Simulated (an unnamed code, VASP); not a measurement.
# TiS2 in two plane-wave programs, part 3 of 3

One calculation is typed for both programs; each brings its own data sets. How far apart do they land? The cell is taken from a series of runs on this material, whose earlier steps may have relaxed, scaled, displaced or heated it; both programs get it as it stands.

VASP 6.6.1 and the unnamed code.

So far: The structure; the unnamed code: zone-centre phonons, LDA, pair 1; VASP: zone-centre phonons, LDA, pair 1; Comparison.

### 5. VASP: zone-centre phonons, LDA, pair 2

Level of this step: LDA, no spin polarisation; plane waves and PAW (Ti_sv, S) (VASP).

Second derivatives magnify differences that forces hide, and they need a tight electronic threshold.

The input, INCAR:

```
SYSTEM = TiS2
PREC = Accurate
ENCUT = 500
EDIFF = 1E-08
NELM = 120
ISMEAR = 1
SIGMA = 0.2
LREAL = .FALSE.
ALGO = Normal
GGA = PW92
NBANDS = 18
LASPH = .TRUE.
LORBIT = 11
LWAVE = .FALSE.
LCHARG = .FALSE.
ISIF = 2
LDIPOL = .TRUE.
IDIPOL = 3
DIPOL = 0.5 0.5 0.339
LVHAR = .TRUE.
IBRION = 8
GGA_COMPAT = .FALSE.
NELMDL = -8
KPAR = 2
```

The input, POSCAR:

```
TiS2
1.0
    3.2536976781      0.0000000000      0.0000000000
   -1.6268488391      2.8177848455      0.0000000000
    0.0000000000      0.0000000000     29.5040000000
Ti S
1 2
Direct
    0.0000000000      0.0000000000      0.3389370933
    0.3333333333      0.6666666667      0.3879406322
    0.6666666667      0.3333333333      0.2899335544
```

The input, KPOINTS:

```
Automatic mesh
0
Gamma
15 15 1
0 0 0
```

The projector-augmented-wave data sets are Ti_sv and S (LDA family, release 64).

On the command line:

```bash
$ mpirun -np 2 vasp_std
```

Numbers of over 12 decimals in the logs are rounded to 6 here.

Output:

```text
[banner, memory and clock lines left out]
running    2 mpi-ranks, on    1 nodes
[...]
[... a notice as in an earlier step ...]

 LDA part: xc-table for (Slater(with rela. corr.)+PW92), standard interpolation
 POSCAR, INCAR and KPOINTS ok, starting setup
[...]
entering main loop
       N       E                     dE             d eps       ncg     rms          rms(c)
DAV:   1     0.178858197972E+03    0.17886E+03   -0.10808E+04  1188   0.993E+02
DAV:   2     0.155372067601E+01   -0.17730E+03   -0.17255E+03  1296   0.251E+02
DAV:   3    -0.237614793244E+02   -0.25315E+02   -0.25200E+02  1632   0.883E+01
DAV:   4    -0.249893203581E+02   -0.12278E+01   -0.12253E+01  1324   0.185E+01
[...]
DAV:  30    -0.218086795866E+02   -0.89211E-07   -0.95588E-10   772   0.236E-04    0.660E-05
DAV:  31    -0.218086796020E+02   -0.15416E-07   -0.90817E-11   690   0.172E-04    0.273E-05
DAV:  32    -0.218086796072E+02   -0.51878E-08    0.16974E-10   618   0.494E-05
   1 F= -.21808680E+02 E0= -.21808795E+02  d E =0.346888E-03
[...]
RMM:  12    -0.956268919893E-01    0.38330E-06    0.31971E-07 10860   0.483E-04    0.431E-05
RMM:  13    -0.956269833287E-01   -0.91339E-07   -0.11852E-06 10730   0.295E-04    0.235E-05
RMM:  14    -0.956269754031E-01    0.79256E-08    0.93761E-08 10970   0.178E-04    0.924E-06
 first order change of Fermi-energy   0.32669E-03
 force on displaced ion       2 direction 1 :  -4.245   0.000   0.002
 Linear response progress:
  Degree of freedom:   4/  4
       N       E                     dE             d eps       ncg     rms          rms(c)
RMM:   1    -0.206744753486E+00   -0.20674E+00   -0.38551E-01  2107   0.317E+00
RMM:   2    -0.148863479357E+00    0.57881E-01   -0.35073E-02  1974   0.878E-01    0.320E-01
RMM:   3    -0.145172890848E+00    0.36906E-02   -0.15593E-02  2032   0.543E-01    0.224E-01
RMM:   4    -0.143530727896E+00    0.16422E-02   -0.22108E-03  1848   0.309E-01    0.776E-02
[...]
RMM:  27    -0.144291751460E+00   -0.10110E-07   -0.37949E-09  2203   0.309E-05    0.889E-07
RMM:  28    -0.144291763877E+00   -0.12417E-07    0.40871E-08  2109   0.308E-05    0.325E-07
RMM:  29    -0.144291766888E+00   -0.30106E-08   -0.75562E-08  1982   0.304E-05    0.168E-07
 first order change of Fermi-energy  -0.16643E+00
 force on displaced ion       2 direction 3 :  -0.000   0.000  -5.197
 Linear response finished
```

Parts of OUTCAR (step 5):

```text
  Total        1.1144041      1.1144041     -0.0145474     -0.0000000      0.0000000      0.0000000
  in kB        6.6006597      6.6006597     -0.0861648     -0.0000000      0.0000000      0.0000000
  external PRESSURE =       4.3717182 kB  Pullay stress =       0.0000000 kB

 POSITION                                       TOTAL-FORCE (eV/Angst)
 -----------------------------------------------------------------------------------
      0.00000      0.00000     10.00000         0.000000      0.000000      0.000000
     -0.00000      1.87852     11.44580        -0.000000      0.000000      0.004413
      1.62685      0.93926      8.55420         0.000000      0.000000     -0.004413
 -----------------------------------------------------------------------------------
    total drift:                                0.000000      0.000000     -0.000003

[... 1 part as in an earlier step ...]

[... 1 further part left out ...]
```

### 6. The unnamed code: zone-centre phonons, LDA, pair 2

The same cell, functional (in two slightly different forms), mesh and smearing now go to the unnamed code, which takes its cutoff from its data sets.

The cell is taken from a series of runs on this material, whose earlier steps may have relaxed, scaled, displaced or heated it; both programs get it as it stands.

The input, input.yaml:

```yaml
crystal:
  lattice:
    - [3.2536976781, 0.0, 0.0]
    - [-1.6268488391, 2.8177848455, 0.0]
    - [0.0, 0.0, 29.504]
  atoms:
    - { symbol: Ti, position: [0.0, 0.0, 0.3389370933] }
    - { symbol: S, position: [0.3333333333, 0.6666666667, 0.3879406322] }
    - { symbol: S, position: [0.6666666667, 0.3333333333, 0.2899335544] }
  periodic: [true, true, false]
kpoints:
  mp_grid: { grid: [15, 15, 1] }
hamiltonian:
  xc: lda
  pseudopotentials: { kind: paw, paw: { folder: soft_1 }, xc_functional: pbe }
scf:
  occupations: { method: methfessel_paxton, width: 0.2 }
output:
  eigenvalues: true
phonons:
  method: dfpt
```

On the command line:

```bash
$ dft run input.yaml --threads 4 --pin off --max-ram 16384MiB --backend cpu --events-out ev --progress --plain --runs-dir out
```

Output:

```text
[...]
Crystal: 3 atoms, lattice volume = 270.499 Å³
Basis set: ecut = 420 eV, 5379 PW (Γ), exchange–correlation on 48×48×400 points (8 copies of the dense FFT grid, shifted against one another)
Bands: 16, of which v1, the nominal top of the filled ones, is band 12 counted from 1 (11 counted from 0)
Symmetry: 12 space group operations
[...]
k-point 2: bands = [... 8 lower, -8.3629, -7.1346, -7.0052, -6.3190, -5.1721, -4.4227, -4.3510, -2.4737]
  k-point 63: bands = [... 8 lower, -8.9677, -8.8004, -8.5550, -7.6579, -4.7805, -4.2451, -3.6215, -2.8035]
[...]
ASR residual: 3.531e-5 → 0.000e0 eV/Å²; symmetrization residual: 2.022e-5 eV/Å²
[...]
ASR residual per site (eV/Å²): 3.53e-5 1.90e-5 1.84e-5
  Γ frequencies (cm⁻¹): 0.00 0.00 0.00 168.95 168.95 244.90 244.90 338.66 404.20
[...]
[key lines of the parts left out:]
SCF converged after 12 iterations
Free energy (F): -4193.288901 eV
Fermi energy:    -5.908238 eV
```

Wall time 65 s (4 threads of Arm Neoverse V1, shared host); peak memory 1.2 GiB.

### 7. Side by side

Compared:

```
                              quantity  unnamed   VASP  difference
frequency 1 of the sorted lists (cm⁻¹)     0.0  -224.0      +224.0
```

That frequency is where the two lists differ most. Here are all the zone-centre modes by rising frequency (cm⁻¹; imaginary ones negative). Three are rigid translations and should lie at zero:

```
program                                                         modes
 unnamed      0.0, 0.0, 0.0, 168.9, 168.9, 244.9, 244.9, 338.7, 404.2
   VASP  -224.0, -0.4, -0.4, 167.8, 167.8, 244.7, 244.7, 338.5, 495.1
```

Not compared: the zone-centre modes one by one (VASP has an acoustic mode far from zero). Where the cell holds vacuum, a pressure given here is an average over it and none of the material.

### 8. Results

```json
{
  "difference in frequency 1 of the sorted lists (zone-centre phonons, LDA, pair 1)": "225 cm⁻¹",
  "difference in frequency 1 of the sorted lists (zone-centre phonons, LDA, pair 2)": "224 cm⁻¹"
}
```

What this shows: The difference in frequency 1 of the sorted lists is 225 cm⁻¹ (zone-centre phonons, LDA, pair 1). What causes the difference of the zone-centre phonons, LDA, pair 1 pair stays open here. What causes the difference of the zone-centre phonons, LDA, pair 2 pair stays open here. Such differences can come from data sets, numerical settings and the points named under the comparisons, not from the functional's error against experiment.

### Correction: the dipole correction in a response run

Step 3, named below, is in an earlier part.

The input of VASP's phonon run in step 3 combines linear response (IBRION = 8) with the dipole correction (LDIPOL). VASP doesn't warn of that, but in this version the combination can spoil the modes that move atoms along the normal. The modes show it: a free slab can be moved in any direction at no cost, so three of them must be zero, yet only two lie within 10 cm⁻¹ of zero.

The rerun leaves the dipole correction out. Changes to INCAR:

```diff
-LDIPOL = .TRUE.
-IDIPOL = 3
-DIPOL = 0.5 0.5 0.339
-LVHAR = .TRUE.
-KPAR = 2
+KPAR = 4
```

KPAR shares the k points among the ranks. The runs side by side:

| run | LDIPOL |
| --- | --- |
| first run | on |
| rerun | off |
| finite displacements | on |

The modes in cm⁻¹, with imaginary ones negative and each column sorted, so that a row need not be the same vibration throughout:

| no. | first run | rerun | finite displacements |
| --- | --- | --- | --- |
| 1 | -225.2 | -0.2 | -0.2 |
| 2 | -0.1 | -0.1 | -0.2 |
| 3 | -0.1 | -0.1 | -0.1 |
| 4 | 179.0 | 178.7 | 179.0 |
| 5 | 179.0 | 178.7 | 179.0 |
| 6 | 244.1 | 244.1 | 244.0 |
| 7 | 244.1 | 244.1 | 244.0 |
| 8 | 343.5 | 343.3 | 343.3 |
| 9 | 501.2 | 411.3 | 411.5 |

Finite displacements (IBRION = 6) are an independent check, and do work with the dipole correction. Row by row, the rerun and that check differ by at most 0.4 cm⁻¹. Differences are taken before rounding. The first run was on 2 MPI ranks of Intel Xeon Platinum 8375C at 2.90GHz (Ice Lake), shared host. The new runs used another build of VASP 6.6.1, on 4 MPI ranks of AMD EPYC (Zen 5) in a virtual machine, shared host.

Other runs of this study shared this setting, and were rerun too (modes are numbered from the lowest):

| run | quantity | first | rerun |
| --- | --- | --- | --- |
| LDA phonon run, first cell vector 3.254 Å (step 5) | mode 1 (cm⁻¹) | -224.0 | -0.6 |
|  | mode 9 (cm⁻¹) | 495.1 | 404.2 |

Row by row, the first run and the rerun differ most at no. 1 (-225.2 against -0.2 cm⁻¹) and no. 9 (501.2 against 411.3 cm⁻¹). These values supersede the first ones. Other numbers and conclusions above still rest on the first settings, and may be off too.

[Lines on the potential files, build, host, timing and source positions are cut from VASP's logs without a mark.]

[Logs are printed without paths, hosts, clocks, repeated set-up lines and the standing remarks that a program may print on its own settings, such as how far it seeks lower states.]

[Hosts, paths, dates, database ids (printed as entryN), source tags and the programs' standing remarks are cut or masked in the printed files.]

[VASP runs that did not converge can be left out without a line of their own.]
